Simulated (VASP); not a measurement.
# Mg2ZnN2 (I4/mmm) in VASP: single point with PBE

Aim: the single point of Mg2ZnN2 with PBE.

All numbers are computed with VASP 6.6.1; they aren't measurements. Logs are shortened: lines on timing, memory, paths and dates and some standing lists are left out, and cuts for length are marked.

## Step 1: The cell of the first run

The structure is tetragonal, space group I4/mmm (No. 139). The conventional cell has a = 3.158 Å, b = 3.158 Å, c = 12.244 Å, α = 90.00°, β = 90.00°, γ = 90.00°. Mg (site symmetry 4mm) has 5 N at 2.17 to 2.25 Å and 8 Mg at 2.94 to 3.16 Å and 4 Zn at 3.07 Å within 3.2 Å. Within 2.4 Å of Zn (site symmetry 4/mmm) lie 2 N at 1.84 Å. Within 2.4 Å of N (site symmetry 4mm) lie 1 Zn at 1.84 Å and 5 Mg at 2.17 to 2.25 Å.

## Step 2: Single point, PBE

File INCAR:

```
SYSTEM = Mg2ZnN2
ALGO = Normal ; EDIFF = 1E-6
ENCUT = 600 ; GGA = PE
GGA_COMPAT = .FALSE. ; ISIF = 2
ISMEAR = 0 ; LASPH = .TRUE.
LCHARG = .TRUE. ; LELF = .TRUE.
LREAL = .FALSE. ; LVHAR = .TRUE.
LWAVE = .FALSE. ; NBANDS = 29
NELM = 120 ; PREC = Accurate
SIGMA = 0.02
```

File KPOINTS:

```
k-points
0
G
  16 16 16
  0 0 0
```

File POSCAR:

```
Mg2ZnN2
1.0
   -1.5790504157      1.5790504157      6.1221042162
    1.5790504157     -1.5790504157      6.1221042162
    1.5790504157      1.5790504157     -6.1221042162
Mg Zn N
2 1 2
Direct
    0.3278748076      0.3278748076      0.0000000000
    0.6721251924      0.6721251924      0.0000000000
    0.0000000000      0.0000000000      0.0000000000
    0.1505430198      0.1505430198      0.0000000000
    0.8494569802      0.8494569802      0.0000000000
```

Potentials or basis: VASP PAW PBE potentials, release 64 (Mg_sv, Zn, N).

On the command line:

```console
$ cat potpaw_PBE.64/Mg_sv/POTCAR potpaw_PBE.64/Zn/POTCAR potpaw_PBE.64/N/POTCAR > POTCAR
$ mpirun -np 1 vasp_std > vasp.out
```

OUTCAR:

```text
SYSTEM = Mg2ZnN2
   EDIFF = 1E-6
   ENCUT = 600
   GGA = PE
   ISIF = 2
   ISMEAR = 0
   LASPH = .TRUE.
   LREAL = .FALSE.
   NELM = 120
   PREC = Accurate

 ion  position               nearest neighbor table
   1  0.328  0.328  0.000-
   2  0.672  0.672  0.000-
   3  0.000  0.000  0.000-   4 1.84   5 1.84
   4  0.151  0.151  0.000-   3 1.84
   5  0.849  0.849  0.000-   3 1.84

  LATTYP: Found a body centered tetragonal cell.
 ALAT       =     3.1581008314
 C/A-ratio  =     3.8770796393

  Lattice vectors:

 A1 = (  -1.5790504157,   1.5790504157,   6.1221042162)
 A2 = (   1.5790504157,  -1.5790504157,   6.1221042162)
 A3 = (   1.5790504157,   1.5790504157,  -6.1221042162)

Analysis of symmetry for initial positions (statically):
=====================================================================
 Subroutine PRICEL returns:
 Original cell was already a primitive cell.

 Routine SETGRP: Setting up the symmetry group for a
 body centered tetragonal supercell.

 Subroutine GETGRP returns: Found 16 space group operations
 (whereof 16 operations were pure point group operations)
 out of a pool of 16 trial point group operations.

The static configuration has the point symmetry D_4h.

Analysis of symmetry for dynamics (positions and initial velocities):
=====================================================================
 Subroutine PRICEL returns:
 Original cell was already a primitive cell.

 Routine SETGRP: Setting up the symmetry group for a
 body centered tetragonal supercell.

 Subroutine GETGRP returns: Found 16 space group operations
 (whereof 16 operations were pure point group operations)
 out of a pool of 16 trial point group operations.

The dynamic configuration has the point symmetry D_4h.

 Subroutine INISYM returns: Found 16 space group operations
 (whereof 16 operations are pure point group operations),
 and found     1 'primitive' translations

----------------------------------------------------------------------------------------

                                     Primitive cell

  volume of cell :      61.0594

  direct lattice vectors                    reciprocal lattice vectors
    -1.579050416  1.579050416  6.122104216     0.000000000  0.316646001  0.081671266
     1.579050416 -1.579050416  6.122104216     0.316646001  0.000000000  0.081671266
     1.579050416  1.579050416 -6.122104216     0.316646001  0.316646001  0.000000000

  length of vectors
     6.516667896  6.516667896  6.516667896     0.327009000  0.327009000  0.447805070

  position of ions in fractional coordinates (direct lattice)
     0.327874808  0.327874808  0.000000000
     0.672125192  0.672125192  0.000000000
     0.000000000  0.000000000  0.000000000
     0.150543020  0.150543020  0.000000000
     0.849456980  0.849456980  0.000000000

  ion indices of the primitive-cell ions
   primitive index   ion index
                 1           1
                 2           2
                 3           3
                 4           4
                 5           5

----------------------------------------------------------------------------------------

 KPOINTS: k-points

Automatic generation of k-mesh.
 Grid dimensions read from file:
 generate k-points for:   16   16   16

 Generating k-lattice:

  Cartesian coordinates                     Fractional coordinates (reciprocal lattice)
     0.000000000  0.019790375  0.005104454     0.062500000  0.000000000  0.000000000
     0.019790375  0.000000000  0.005104454     0.000000000  0.062500000  0.000000000
     0.019790375  0.019790375  0.000000000     0.000000000  0.000000000  0.062500000

  Length of vectors
     0.020438062  0.020438062  0.027987817

  Shift w.r.t. Gamma in fractional coordinates (k-lattice)
     0.000000000  0.000000000  0.000000000

 Subroutine IBZKPT returns following result:
 ===========================================

 Found    349 irreducible k-points:

 Following reciprocal coordinates:
            Coordinates               Weight
  0.000000  0.000000  0.000000      1.000000
  0.062500  0.000000 -0.000000      8.000000
  0.125000  0.000000 -0.000000      8.000000
  0.187500  0.000000  0.000000      8.000000
  0.250000  0.000000 -0.000000      8.000000
  0.312500  0.000000 -0.000000      8.000000
[... 16 lines left out ...]
 -0.125000  0.062500  0.000000     16.000000
 -0.062500  0.062500  0.000000      4.000000
 [... further k-points ...]
   k-points           NKPTS =    349   k-points in BZ     NKDIM =    349   number of bands    NBANDS=     29
   number of dos      NEDOS =    301   number of ions     NIONS =      5
   total plane-waves  NPLWV = 157464
   dimension x,y,z NGX =    54 NGY =   54 NGZ =   54
   dimension x,y,z NGXF=   108 NGYF=  108 NGZF=  108
   ions per type =               2   1   2
   NGX,Y,Z   is equivalent  to a cutoff of  13.78, 13.78, 13.78 a.u.
   NGXF,Y,Z  is equivalent  to a cutoff of  27.55, 27.55, 27.55 a.u.
 SYSTEM =  Mg2ZnN2
   PREC   = accura    normal or accurate (medium, high low for compatibility)
   ISTART =      0    job   : 0-new  1-cont  2-samecut
   ICHARG =      2    charge: 1-file 2-atom 10-const
   ISPIN  =      1    spin polarized calculation?
   LNONCOLLINEAR =      F non collinear calculations
   LSORBIT =      F    spin-orbit coupling
   LASPH  =      T    aspherical Exc in radial PAW
   ENCUT  =  600.0 eV  44.10 Ry    6.64 a.u.  13.02 13.02 13.02*2*pi/ulx,y,z
   NELM   =    120;   NELMIN=  2; NELMDL= -5     # of ELM steps
   EDIFF  = 0.1E-05   stopping-criterion for ELM
   LREAL  =      F    real-space projection
   EDIFFG = 0.1E-04   stopping-criterion for IOM
   NSW    =      0    number of steps for IOM
   IBRION =     -1    ionic relax: 0-MD 1-quasi-New 2-CG
   NFREE  =      0    steps in history (QN), initial steepest desc. (CG)
   ISIF   =      2    stress and relaxation
   ISYM   =      2    0-nonsym 1-usesym 2-fastsym
   POTIM  = 0.5000    time-step for ionic-motion
   TEBEG  =    0.0;   TEEND  =   0.0 temperature during run
   PSTRESS=    0.0 pullay stress
   NELECT =      42.0000    total number of electrons
   NUPDOWN=      -1.0000    fix difference up-down
   EMIN   =  10.00;   EMAX   =-10.00  energy-range for DOS
   EFERMI =   0.00;   METHOD = LEGACY
   ISMEAR =     0;   SIGMA  =   0.02  broadening in eV -4-tet -1-fermi 0-gaus
   EFERMI_NEDOS =   21; number of points for ismear=-14 and -15
   IALGO  =     38    algorithm
   IMIX   =      4    mixing-type and parameters
     AMIX     =   0.40;   BMIX     =  1.00
     AMIX_MAG =   1.60;   BMIX_MAG =  1.00
  volume/ion in A,a.u.               =      12.21        82.41
  Fermi-wavevector in a.u.,A,eV,Ry     =   1.445130  2.730900 28.414431  2.088402
  Thomas-Fermi vector in A             =   2.563347
   LORBIT       =      0    0 simple, 1 ext, 2 COOP (PROOUT), +10 PAW based schemes
   GGA     = PE    functional components
   LHFCALC =     F    Hartree Fock is set to
   AEXX    =    0.0000 exact exchange contribution
   IVDW    =     0    specifies the selected vdW correction
   LEPSILON=     F    determine dielectric tensor
   LRPA    =     F    only Hartree local field effects (RPA)
 non-spin polarized calculation
 Gauss-broadening in eV      SIGMA  =   0.02
  energy-cutoff  :      600.00
  volume of cell :       61.06
 maximum number of plane-waves:      2060
 NGX is ok and might be reduce to    54
   NGX = 25   NGY = 25   NGZ = 25

 number of electron      41.9999993 magnetization

 Free energy of the ion-electron system (eV)
  ---------------------------------------------------
  ext. energy  EPLUGINS =         0.00000000
  ---------------------------------------------------
  free energy    TOTEN  =       -23.15155866 eV

  energy without entropy =      -23.15155866  energy(sigma->0) =      -23.15155866

 E-fermi :   3.5965     XC(G=0): -10.7000

 val. band max:        3.3513283623   @ k =  -0.4375   0.4375   0.4375
 cond. band min:       3.8444828813   @ k =  -0.2500   0.3125   0.2500
 fundamental gap:      0.4931545189
 Fermi energy:         3.5965379404

 k-point     1 :       0.0000    0.0000    0.0000
  band No.  band energies     occupation
      1     -70.9171      2.00000
      2     -70.9103      2.00000
      3     -37.7624      2.00000
      4     -37.7305      2.00000
      5     -37.6493      2.00000
      6     -37.6493      2.00000
[... 21 lines left out ...]
     28      12.7463      0.00000
     29      12.7957      0.00000

 k-point     2 :       0.0625    0.0000   -0.0000
  band No.  band energies     occupation
      1     -70.9171      2.00000
      2     -70.9105      2.00000
      3     -37.7621      2.00000
      4     -37.7309      2.00000
      5     -37.6499      2.00000
      6     -37.6490      2.00000
[... 21 lines left out ...]
     28      12.7836      0.00000
     29      13.7215      0.00000

 k-point     3 :       0.1250    0.0000   -0.0000
  band No.  band energies     occupation
      1     -70.9168      2.00000
      2     -70.9106      2.00000
      3     -37.7613      2.00000
      4     -37.7321      2.00000
      5     -37.6513      2.00000
      6     -37.6483      2.00000
[... 21 lines left out ...]
     28      12.8965      0.00000
     29      14.2832      0.00000

 k-point     4 :       0.1875    0.0000    0.0000
  band No.  band energies     occupation
      1     -70.9163      2.00000
      2     -70.9107      2.00000
      3     -37.7600      2.00000
      4     -37.7339      2.00000
      5     -37.6533      2.00000
      6     -37.6470      2.00000
[... 597 lines left out ...]
     28      13.9604      0.00000
     29      14.2251      0.00000

 k-point    23 :      -0.1250    0.0625    0.0000
  band No.  band energies     occupation
      1     -70.9167      2.00000
      2     -70.9106      2.00000
      3     -37.7610      2.00000
      4     -37.7324      2.00000
      5     -37.6516      2.00000
      6     -37.6483      2.00000
[... 21 lines left out ...]
     28      13.8869      0.00000
     29      14.4556      0.00000

 k-point    24 :      -0.0625    0.0625    0.0000
  band No.  band energies     occupation
      1     -70.9170      2.00000
      2     -70.9105      2.00000
      3     -37.7618      2.00000
      4     -37.7313      2.00000
      5     -37.6503      2.00000
      6     -37.6490      2.00000
[... 21 lines left out ...]
     28      13.6751      0.00000
     29      13.8767      0.00000

 [... further k-points ...]

------------------------ aborting loop because EDIFF is reached ----------------------------------------

  FORCE on cell =-STRESS in cart. coord.  units (eV):
  Direction    XX          YY          ZZ          XY          YZ          ZX
  --------------------------------------------------------------------------------------
  -------------------------------------------------------------------------------------
  Total       -0.0611379     -0.0611379      0.3180656      0.0000000      0.0000000      0.0000000
  in kB       -1.6042368     -1.6042368      8.3459269      0.0000000      0.0000000      0.0000000
  external PRESSURE =       1.7124844 kB  Pullay stress =       0.0000000 kB

 VOLUME and BASIS-vectors are now :
 -----------------------------------------------------------------------------
  energy-cutoff  :      600.00
  volume of cell :       61.06
      direct lattice vectors                 reciprocal lattice vectors
    -1.579050416  1.579050416  6.122104216     0.000000000  0.316646001  0.081671266
     1.579050416 -1.579050416  6.122104216     0.316646001  0.000000000  0.081671266
     1.579050416  1.579050416 -6.122104216     0.316646001  0.316646001  0.000000000

 POSITION                                       TOTAL-FORCE (eV/Angst)
 -----------------------------------------------------------------------------------
      0.00000      0.00000      4.01457         0.000000      0.000000      0.005740
      0.00000      0.00000      8.22964         0.000000      0.000000     -0.005740
      0.00000      0.00000      0.00000         0.000000      0.000000     -0.000000
      0.00000      0.00000      1.84328        -0.000000     -0.000000      0.101431
      0.00000      0.00000     10.40093        -0.000000     -0.000000     -0.101431
 -----------------------------------------------------------------------------------
    total drift:                                0.000000      0.000000     -0.000000

  FREE ENERGIE OF THE ION-ELECTRON SYSTEM (eV)
  ---------------------------------------------------
  free  energy   TOTEN  =       -23.1515586617 eV

  energy  without entropy=      -23.1515586617  energy(sigma->0) =      -23.15155866
```

Run time: 28 min. Hardware: 1 thread of AMD EPYC 9R45 (Zen 5), shared host; peak memory 0.89 GiB.

What came out:

```
Free energy            : -23.1516 eV
Pressure               : 0.2 GPa
Largest force          : 0.101 eV/Å
Band gap on the k mesh : 0.49 eV (least direct gap 0.57 eV)
```

Forces in eV/Å, atoms in the order of the input:
```
Mg   0.000  0.000  0.006
Mg   0.000  0.000 -0.006
Zn   0.000  0.000  0.000
N    0.000  0.000  0.101
N    0.000  0.000 -0.101
```

Stress tensor (GPa, compression positive):
```
-0.16  0.00  0.00
 0.00 -0.16  0.00
 0.00  0.00  0.83
```

Caveat: the cutoff is under 1.25 times the usual one of these potentials, so pressure, stress and relaxed cells hold a basis-set (Pulay) error; semilocal functionals underestimate gaps, and a narrow one can read as zero.

Follow-up:

A setting needs another look in the VASP run above. ENCUT = 600 eV leaves little margin over the default cutoff (ENMAX) of the Mg_sv potential. An incomplete basis shows most in the stress, where it acts as a false pressure (Pulay stress), and so also in a relaxed cell. The usual choice for stresses is about 1.3 times the largest ENMAX.

So the calculation was run again with this line in the INCAR, all else as before:

```
ENCUT = 650
```

|  | first run | second run |
| --- | --- | --- |
| pressure (GPa) | 0.17 | -0.03 |
| gap on the k mesh (eV) | 0.49 | 0.49 |
| largest force on an atom (eV/Å) | 0.101 | 0.102 |

With the change the pressure falls by 0.20 GPa. As far as this setting goes, the second run's values are the better ones. The other settings and the input cell are as before, and weren't tested.

Both runs used VASP 6.6.1, the later one in a build with local bug fixes that don't change this comparison. The second took 24 min on one core of an Intel Xeon 6975P-C, on a shared host.
